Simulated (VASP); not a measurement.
# WSe2: quasiparticle gap under strain, part 3 of 5

How does the quasiparticle gap of WSe2 follow strain, and does the starting functional get the slope right? The cell has space group P6_3/mmc. The start is a cell from a database of measured crystal structures.

VASP 6.6.1, plane waves and PAW; the level of theory is named at each step.

So far, gap on the k-mesh (eV): step 4 (empty bands) 0.963.

The database entry behind the starting cell differs from later determinations by our own check (a about 0.2 % long), so it need not match the best structure at ambient conditions.

**5. G0W0**

This step: G0W0 on PBE, no spin polarisation; plane waves and PAW (W_sv_GW, Se_GW) (VASP 6.6.1).

G0W0 keeps orbitals and screening fixed and shifts each of the lowest NBANDSGW levels once.

Contents of INCAR:

```
SYSTEM = WSe2
PREC = Accurate
ENCUT = 340
ISMEAR = 0
SIGMA = 0.01
LREAL = .FALSE.
GGA = PE
NBANDS = 368
LASPH = .TRUE.
ALGO = EVGW0
NELMGW = 1
ENCUTGW = 120
NOMEGA = 48
PRECFOCK = Fast
NBANDSGW = 40
LWAVE = .FALSE.
LCHARG = .FALSE.
```

Contents of POSCAR:

```
WSe2
1.0
    3.2900000000      0.0000000000      0.0000000000
   -1.6450000000      2.8492235785      0.0000000000
    0.0000000000      0.0000000000     12.9700000000
W Se
2 4
Direct
    0.3333333333      0.6666666667      0.2500000000
    0.6666666667      0.3333333333      0.7500000000
    0.3333333333      0.6666666667      0.6204631598
    0.6666666667      0.3333333333      0.1204631598
    0.3333333333      0.6666666667      0.8795368402
    0.6666666667      0.3333333333      0.3795368402
```

Contents of KPOINTS:

```
Automatic mesh
0
Gamma
6 6 1
0 0 0
```

Potentials, in the order of the species: W_sv_GW and Se_GW (PBE family, release 64).

On the command line:

```console
> mpirun -np 8 vasp_std
```

Output:

```text
[banner, memory and clock lines left out]
running    8 mpi-ranks, on    1 nodes
 distrk:  each k-point on    8 cores,    1 groups
 distr:  one band on    1 cores,    8 groups

 POSCAR found type information on POSCAR W Se
 POSCAR found :  2 types and       6 ions
 [... a notice as in an earlier step ...]

|                                                                             |
|           W    W    AA    RRRRR   N    N  II  N    N   GGGG   !!!           |
|           W    W   A  A   R    R  NN   N  II  NN   N  G    G  !!!           |
|           W    W  A    A  R    R  N N  N  II  N N  N  G       !!!           |
|           W WW W  AAAAAA  RRRRR   N  N N  II  N  N N  G  GGG   !            |
|           WW  WW  A    A  R   R   N   NN  II  N   NN  G    G                |
|           W    W  A    A  R    R  N    N  II  N    N   GGGG   !!!           |
|                                                                             |
|     The default for ENCUTGWSOFT is different in this version of VASP.       |
|     please manually set ENCUTGWSOFT =120 in the INCAR file.                 |
|                                                                             |

 LDA part: xc-table for (Slater+PW92), standard interpolation
 found WAVECAR, reading the header
 POSCAR, INCAR and KPOINTS ok, starting setup
 FFT: planning ... GRIDC
 FFT: planning ... GRID_SOFT
 FFT: planning ... GRID
 reading WAVECAR
 the WAVECAR file was read successfully
 initial charge from wavefunction
 available memory per node:     69.33 GB, setting MAXMEM to     70996

 The Fermi energy was updated, please check that it is located mid-gap
 values below the HOMO (VB) or above the LUMO (CB) will cause erroneous energies
 E-fermi :   7.0561

 calculate exact exchange contribution
 the WAVEDER file was read successfully
|                                                                             |
|           W    W    AA    RRRRR   N    N  II  N    N   GGGG   !!!           |
|           W    W   A  A   R    R  NN   N  II  NN   N  G    G  !!!           |
|           W    W  A    A  R    R  N N  N  II  N N  N  G       !!!           |
|           W WW W  AAAAAA  RRRRR   N  N N  II  N  N N  G  GGG   !            |
|           WW  WW  A    A  R   R   N   NN  II  N   NN  G    G                |
|           W    W  A    A  R    R  N    N  II  N    N   GGGG   !!!           |
|                                                                             |
|     Automatic setting of frequency mesh for GW failed. Frequency mesh       |
|     properly not suitable for determining QP energies. Consider             |
|     increasing number of kpoints.                                           |
|                                                                             |

energies w=
    0.000    0.000    1.115    0.000    2.225    0.000    3.326    0.000
    4.414    0.000    5.487    0.000    6.542    0.000    7.578    0.000
    8.594    0.000    9.592    0.000   10.571    0.000   11.535    0.000
   12.485    0.000   13.424    0.000   14.354    0.000   15.280    0.000
   16.205    0.000   17.132    0.000   18.066    0.000   19.011    0.000
   19.972    0.000   20.955    0.000   21.965    0.000   23.009    0.000
   24.094    0.000   25.230    0.000   26.426    0.000   27.693    0.000
   29.047    0.000   30.504    0.000   32.083    0.000   33.811    0.000
   35.719    0.000   37.845    0.000   40.243    0.000   42.976    0.000
   46.134    0.000   49.837    0.000   54.253    0.000   59.619    0.000
   66.293    0.000   74.827    0.000   86.128    0.000  101.788    0.000
  124.891    0.000  162.294    0.000  232.933    0.000  415.387    0.000
 responsefunction array rank=     376
 LDA part: xc-table for (Slater+PW92), standard interpolation

 min. memory requirement per mpi rank    271.0 MB, per node   2168.1 MB

 allocating   6 responsefunctions rank=   376
 shmem allocating  48 responsefunctions rank=   376
 response function shared by NCSHMEM nodes    1
 Doing            6  frequencies on each core in blocks of           48
NQ=   1    0.0000    0.0000    0.0000,
|.........|.........|.........|.........|.........|.........|.........|.........
 performed        846000 updates of chi_q(r,r)
 total number of BLAS operations        787.27 Gflops
NQ=   2    0.1667    0.0000    0.0000,
|.........|.........|.........|.........|.........|.........|.........|.........
 performed       2369000 updates of chi_q(r,r)
 total number of BLAS operations       2305.93 Gflops
NQ=   3    0.3333    0.0000    0.0000,
|.........|.........|.........|.........|.........|.........|.........|.........
 performed       3892000 updates of chi_q(r,r)
 total number of BLAS operations       3894.20 Gflops
NQ=   4    0.5000    0.0000    0.0000,
|.........|.........|.........|.........|.........|.........|.........|.........
 performed       5032000 updates of chi_q(r,r)
 total number of BLAS operations       5130.03 Gflops
NQ=   5    0.1667    0.1667    0.0000,
|.........|.........|.........|.........|.........|.........|.........|.........
 performed       6555000 updates of chi_q(r,r)
 total number of BLAS operations       6753.70 Gflops
NQ=   6    0.3333    0.1667    0.0000,
|.........|.........|.........|.........|.........|.........|.........|.........
 performed       8255000 updates of chi_q(r,r)
 total number of BLAS operations       8615.61 Gflops
NQ=   7    0.3333    0.3333    0.0000,
|.........|.........|.........|.........|.........|.........|.........|.........
 performed       9248000 updates of chi_q(r,r)
 total number of BLAS operations       9697.82 Gflops
 resolving degeneracies of screened two electron integrals

 calculate QP shifts <psi_nk| G(iteration)W_0 |psi_nk>: iteration 1
 entering main loop
```

The job ended after 4.5 min (8 MPI ranks of Intel Xeon Platinum 8259CL at 2.50GHz (Skylake/Cascade Lake), shared host; peak memory 2.7 GiB).

Parts of OUTCAR (step 5):

```text
   k-points           NKPTS =      7   k-points in BZ     NKDIM =     36   number of bands    NBANDS=    368

   NELECT =      52.0000    total number of electrons

 E-fermi :   7.0561

 QP shifts <psi_nk| G(iteration)W_0 |psi_nk>: iteration 1
 for sc-GW calculations column KS-energies equals QP-energies in previous step
 and V_xc(KS)=  KS-energies - (<T + V_ion + V_H > + <T+V_H+V_ion>^1  + <V_x>^1)
 k-point   1 :       0.0000    0.0000    0.0000
  band No.  KS-energies  QP-energies   sigma(KS)   V_xc(KS)     V^pw_x(r,r')   Z            occupation Imag(sigma)
    ...
     23       5.1144       4.8176     -15.1066     -14.7236     -16.2895       0.7748       2.0000       0.2508
     24       5.4622       5.1948     -14.1086     -13.7616     -15.0633       0.7707       2.0000       0.2413
     25       5.5266       4.9738     -13.3482     -12.6423     -14.9459       0.7831       2.0000       0.2780
     26       6.5746       6.4348     -14.9951     -14.8135     -15.4289       0.7700       2.0000       0.1580
     27       9.2209       9.6335     -13.5675     -14.0985      -9.7850       0.7770       0.0000      -0.3294
     28       9.2209       9.6335     -13.5675     -14.0985      -9.7850       0.7770       0.0000      -0.3294
     29       9.2738       9.6781     -13.4817     -14.0014      -9.6693       0.7780       0.0000      -0.3336
     30       9.2738       9.6781     -13.4817     -14.0014      -9.6693       0.7780       0.0000      -0.3336
    ...

 k-point   2 :       0.1667    0.0000    0.0000
  band No.  KS-energies  QP-energies   sigma(KS)   V_xc(KS)     V^pw_x(r,r')   Z            occupation Imag(sigma)
    ...
     23       4.7510       4.2444     -13.5817     -12.9319     -15.2011       0.7797       2.0000       0.2955
     24       5.4892       5.2471     -14.4175     -14.1032     -15.3904       0.7706       2.0000       0.2410
     25       5.5355       5.0072     -13.3454     -12.6707     -14.9150       0.7829       2.0000       0.2730
     26       5.9109       5.7161     -14.6716     -14.4188     -15.4379       0.7703       2.0000       0.2068
     27       8.2195       8.5515     -13.1350     -13.5623      -9.4810       0.7771       0.0000      -0.3030
     28       8.7609       9.2199     -13.7295     -14.3182      -9.8568       0.7798       0.0000      -0.3186
     29       8.8295       9.1778     -13.6083     -14.0579      -9.9635       0.7746       0.0000      -0.3275
     30       8.8952       9.2644     -13.7547     -14.2323      -9.9564       0.7732       0.0000      -0.3480
    ...

[... 8 parts as in an earlier step ...]

[... 6 further parts left out ...]
```

This step gave:

| Quantity | Value |
| --- | --- |
| quasiparticle gap on the mesh | 1.387 eV |
| smallest direct quasiparticle gap on the mesh | 2.101 eV |
| gap of the starting orbitals on the mesh | 0.9629 eV |

GW takes the gap from 0.963 to 1.387 eV. The mesh misses a band edge: at the starting level the path gave a gap 0.02 eV smaller. Spin-orbit coupling is left out. The value holds for 368 bands, ENCUTGW = 120 eV and this mesh, and isn't shown to be converged in them. VASP warns that the automatic setting of its frequency mesh failed and advises more k points, so the value is in doubt.

**6. Ground state of a strained cell, scale 0.94**

This step: PBE, no spin polarisation; plane waves and PAW (W_sv_GW, Se_GW) (VASP 6.6.1).

The volume is scaled by 0.94, at the same cutoff, mesh and band count, and the chain is run again.

Contents of INCAR:

```
SYSTEM = WSe2
PREC = Accurate
ENCUT = 340
EDIFF = 1E-08
NELM = 100
ISMEAR = 0
SIGMA = 0.01
LREAL = .FALSE.
ALGO = Normal
GGA = PE
NBANDS = 32
LASPH = .TRUE.
LORBIT = 11
LWAVE = .TRUE.
LCHARG = .FALSE.
KPAR = 4
```

Edit POSCAR of step 5 so:

```diff
@@ -2,5 +2,5 @@
 1.0
-    3.2900000000      0.0000000000      0.0000000000
-   -1.6450000000      2.8492235785      0.0000000000
-    0.0000000000      0.0000000000     12.9700000000
+    3.2228382977      0.0000000000      0.0000000000
+   -1.6114191488      2.7910598381      0.0000000000
+    0.0000000000      0.0000000000     12.7052318300
 W Se
```

KPOINTS is that of step 5.

On the command line:

```console
> mpirun -np 8 vasp_std
```

Output:

```text
[... set-up lines as in an earlier step ...]
 entering main loop
       N       E                     dE             d eps       ncg     rms          rms(c)
DAV:   1     0.378239625401E+03    0.37824E+03   -0.23376E+04   504   0.108E+03
DAV:   2    -0.244989292401E+02   -0.40274E+03   -0.39674E+03   600   0.325E+02
DAV:   3    -0.500195901451E+02   -0.25521E+02   -0.25419E+02   552   0.830E+01
DAV:   4    -0.506706644121E+02   -0.65107E+00   -0.65018E+00   608   0.133E+01
DAV:   5    -0.506843087148E+02   -0.13644E-01   -0.13640E-01   536   0.192E+00    0.108E+02
DAV:   6    -0.472634163329E+02    0.34209E+01   -0.19434E+01   512   0.183E+01    0.922E+01
DAV:   7    -0.505097833797E+02   -0.32464E+01   -0.34621E+01   544   0.217E+01    0.635E+01
DAV:   8    -0.467227541526E+02    0.37870E+01   -0.15670E+01   528   0.158E+01    0.587E+00
DAV:   9    -0.468469132515E+02   -0.12416E+00   -0.13785E+00   568   0.425E+00    0.161E+00
DAV:  10    -0.468419517805E+02    0.49615E-02   -0.23174E-02   536   0.743E-01    0.126E+00
DAV:  11    -0.468359448179E+02    0.60070E-02   -0.45182E-02   544   0.932E-01    0.274E+00
DAV:  12    -0.468354999326E+02    0.44489E-03   -0.41735E-03   560   0.307E-01    0.177E+00
DAV:  13    -0.468354025889E+02    0.97344E-04   -0.45860E-04   568   0.975E-02    0.719E-01
DAV:  14    -0.468353912570E+02    0.11332E-04   -0.58482E-05   568   0.315E-02    0.268E-01
DAV:  15    -0.468353841593E+02    0.70977E-05   -0.17148E-05   552   0.167E-02    0.334E-02
DAV:  16    -0.468353839754E+02    0.18396E-06   -0.50373E-06   592   0.832E-03    0.183E-02
DAV:  17    -0.468353843375E+02   -0.36209E-06   -0.40059E-06   640   0.813E-03    0.188E-02
DAV:  18    -0.468353843723E+02   -0.34869E-07   -0.23688E-07   480   0.214E-03    0.909E-03
DAV:  19    -0.468353844033E+02   -0.30947E-07   -0.14544E-08   416   0.560E-04    0.459E-03
DAV:  20    -0.468353843951E+02    0.81827E-08   -0.42371E-09   328   0.267E-04
   1 F= -.46835384E+02 E0= -.46835384E+02  d E =-.667472E-34
 writing wavefunctions
```

Elapsed: 12 s, on 8 MPI ranks; peak memory 1.3 GiB.

Parts of OUTCAR (step 6):

```text
   ENCUT  =  340.0 eV  24.99 Ry    5.00 a.u.   4.85  4.85 19.10*2*pi/ulx,y,z

   NELECT =      52.0000    total number of electrons

 E-fermi :   7.4523

 k-point     1 :       0.0000    0.0000    0.0000
  band No.  band energies     occupation
    ...
     22       5.7740      2.00000
     23       5.7740      2.00000
     24       6.0300      2.00000
     25       6.2938      2.00000
     26       7.3687      2.00000
     27      10.1519      0.00000
     28      10.1519      0.00000
     29      10.2059      0.00000
     30      10.2059      0.00000
     31      10.2945      0.00000
    ...

  Total        7.9900994      7.9900994     10.0111526      0.0000000      0.0000000      0.0000000
  in kB      112.0140525    112.0140525    140.3474110      0.0000000      0.0000000      0.0000000
  external PRESSURE =     121.4585053 kB  Pullay stress =       0.0000000 kB

 POSITION                                       TOTAL-FORCE (eV/Angst)
 -----------------------------------------------------------------------------------
     -0.00000      1.86071      3.17631         0.000000     -0.000000      0.000000
      1.61142      0.93035      9.52892        -0.000000      0.000000      0.000000
     -0.00000      1.86071      7.88313         0.000000     -0.000000     -1.146396
      1.61142      0.93035      1.53051        -0.000000     -0.000000     -1.146396
     -0.00000      1.86071     11.17472         0.000000     -0.000000      1.146396
      1.61142      0.93035      4.82210        -0.000000      0.000000      1.146396
 -----------------------------------------------------------------------------------
    total drift:                               -0.000000      0.000000     -0.000000

  FREE ENERGIE OF THE ION-ELECTRON SYSTEM (eV)
  ---------------------------------------------------
  free  energy   TOTEN  =       -46.8353843951 eV

  energy  without entropy=      -46.8353843951  energy(sigma->0) =      -46.83538440

[... 4 parts as in an earlier step ...]

[... 12 further parts left out ...]
```

Numbers from this step:

```
free energy (TOTEN)            : -46.84 eV
Fermi energy                   : 7.452 eV
pressure                       : 12.15 GPa
gap on the k-mesh              : 0.9155 eV
least direct gap on the k-mesh : 1.666 eV
```

The run ends at a pressure of 12.15 GPa, with forces up to 1.1 eV/Å.

**7. Empty bands, scale 0.94**

The empty bands are made again, for the run that follows.

Contents of INCAR:

```
SYSTEM = WSe2
PREC = Accurate
ENCUT = 340
ISMEAR = 0
SIGMA = 0.01
LREAL = .FALSE.
GGA = PE
NBANDS = 368
LASPH = .TRUE.
ALGO = Exact
NELM = 1
LWAVE = .TRUE.
LCHARG = .FALSE.
LOPTICS = .TRUE.
NEDOS = 1000
CSHIFT = 0.1
```

POSCAR is that of step 6.

KPOINTS is that of step 6.

On the command line:

```console
> mpirun -np 8 vasp_std
```

Output:

```text
[... set-up lines as in an earlier step ...]
 entering main loop
       N       E                     dE             d eps       ncg     rms          rms(c)
DIA:   1    -0.468353844101E+02   -0.46835E+02    0.00000E+00     0   0.000E+00
   1 F= -.46835384E+02 E0= -.46835384E+02  d E =-.167077E-75
 writing wavefunctions
 optical routines
 imaginary and real dielectric function
 recalculating local potential from charge density
 direction            1
 direction            2
 direction            3
```

The job ended after 18 s (8 MPI ranks; peak memory 1.6 GiB; 1.8 min of CPU time).

Parts of OUTCAR (step 7):

```text
  Total        7.9895274      7.9895274     10.0088869      0.0000000      0.0000000      0.0000000
  in kB      112.0060326    112.0060326    140.3156488      0.0000000      0.0000000      0.0000000
  external PRESSURE =     121.4425714 kB  Pullay stress =       0.0000000 kB

 POSITION                                       TOTAL-FORCE (eV/Angst)
 -----------------------------------------------------------------------------------
     -0.00000      1.86071      3.17631        -0.000000     -0.000000      0.000000
      1.61142      0.93035      9.52892         0.000000      0.000000      0.000000
     -0.00000      1.86071      7.88313        -0.000000      0.000000     -1.146421
      1.61142      0.93035      1.53051         0.000000      0.000000     -1.146421
     -0.00000      1.86071     11.17472        -0.000000     -0.000000      1.146421
      1.61142      0.93035      4.82210         0.000000     -0.000000      1.146421
 -----------------------------------------------------------------------------------
    total drift:                               -0.000000      0.000000     -0.000000

  FREE ENERGIE OF THE ION-ELECTRON SYSTEM (eV)
  ---------------------------------------------------
  free  energy   TOTEN  =       -46.8353844101 eV

  energy  without entropy=      -46.8353844101  energy(sigma->0) =      -46.83538441

[... 2 parts as in an earlier step ...]

[... 1 further part left out ...]
[key lines of the parts left out:]
E-fermi :   7.4974
```

**Rerun on a finer frequency grid**

The log of the run of step 5 flags a fault:

```text
 -----------------------------------------------------------------------------
|                                                                             |
|           W    W    AA    RRRRR   N    N  II  N    N   GGGG   !!!           |
|           W    W   A  A   R    R  NN   N  II  NN   N  G    G  !!!           |
|           W    W  A    A  R    R  N N  N  II  N N  N  G       !!!           |
|           W WW W  AAAAAA  RRRRR   N  N N  II  N  N N  G  GGG   !            |
|           WW  WW  A    A  R   R   N   NN  II  N   NN  G    G                |
|           W    W  A    A  R    R  N    N  II  N    N   GGGG   !!!           |
|                                                                             |
|     Automatic setting of frequency mesh for GW failed. Frequency mesh       |
|     properly not suitable for determining QP energies. Consider             |
|     increasing number of kpoints.                                           |
|                                                                             |
 -----------------------------------------------------------------------------
```

NOMEGA = 48 has to cover frequencies up to 415 eV, and near 10 eV its points are 0.98 eV apart. Its first step, 1.11 eV, is too large beside a starting gap of 0.96 eV. The warning suggests more k points, but the grid itself can be refined on the same mesh. A coarse grid also brings a wide broadening, because the default CSHIFT goes as OMEGAMAX/NOMEGA, and that shifts the quasiparticle levels.

The rerun takes more frequencies, sets the end of the grid's dense part (OMEGAMAX), and fixes CSHIFT so that grid and broadening can be tested one at a time. After a fresh ground state and empty bands, the GW step runs with these changes:

```diff
-NOMEGA = 48
+NOMEGA = 384
+MAXMEM = 1400
+OMEGAMAX = 30
+CSHIFT = 0.2
```

MAXMEM only caps each rank's memory. Started by `mpirun -np 8 vasp_std`, it gives these band edges in OUTCAR:

```text
 k-point   1 :       0.0000    0.0000    0.0000
  band No.  KS-energies  QP-energies   sigma(KS)   V_xc(KS)     V^pw_x(r,r')   Z            occupation Imag(sigma)
    ...
     26       6.5746       6.4737     -14.9480     -14.8135     -15.4289       0.7507       2.0000       0.0164
    ...
 k-point   5 :       0.1667    0.1667    0.0000
  band No.  KS-energies  QP-energies   sigma(KS)   V_xc(KS)     V^pw_x(r,r')   Z            occupation Imag(sigma)
    ...
     27       7.5375       7.7021     -13.1445     -13.3611      -9.5852       0.7596       0.0000      -0.0357
```

All runs of the test:

| run | NOMEGA | OMEGAMAX (eV) | CSHIFT (eV) | spacing near 10 eV (eV) | grid warning | gap (eV) | wall time |
| --- | --- | --- | --- | --- | --- | --- | --- |
| first run | 48 | default | default | 0.98 | yes | 1.387 | 4.5 min |
| the same again | 48 | default | default | 0.98 | yes | 1.387 | 11 min |
| test | 192 | 30 | 0.4 | 0.31 | no | 1.240 | 7.1 min |
| test | 192 | 30 | 0.2 | 0.31 | no | 1.232 | 6 min |
| rerun | 384 | 30 | 0.2 | 0.15 | no | 1.228 | 7.3 min |

Doubling the grid from 192 to 384 points moves the gap by 3 meV, and the warning is gone. Halving the broadening from 0.4 to 0.2 eV moves it by 9 meV. So the frequency integration is now good to about 0.02 eV. Differences are taken before rounding. The first run was on 8 MPI ranks of Intel Xeon Platinum 8259CL at 2.50GHz (Skylake/Cascade Lake), shared host. The new runs used another build of VASP 6.6.1, on 8 MPI ranks of AMD EPYC (Zen 3) in a virtual machine, shared host.

The quasiparticle gap on this mesh is 1.23 eV, not 1.39 eV: the first grid put it 0.16 eV (13 %) too high. The GW correction to the starting gap is +0.27 eV in place of +0.42 eV. The smallest direct gap goes from 2.10 to 1.94 eV. Any other number above that rests on the quasiparticle levels is still that of the coarse grid. Convergence in the bands, the response cutoff and the k mesh is a separate matter, which this test doesn't settle.

(Continued in part 4 of 5.)

[Lines on the potential files, build, host, timing and source positions are cut from VASP's logs without a mark.]

[Logs are printed without paths, hosts, clocks, repeated set-up lines and the standing remarks that a program may print on its own settings, such as how far it seeks lower states.]

[Hosts, paths, dates, database ids (printed as entryN), source tags and the programs' standing remarks are cut or masked in the printed files.]

[Pressures printed for these runs are not shown converged in the cutoff: they can be off by several GPa and have the wrong sign.]

[In band tables of VASP the shares of atoms and orbitals are scaled to a sum of 1 inside the atoms' spheres.]
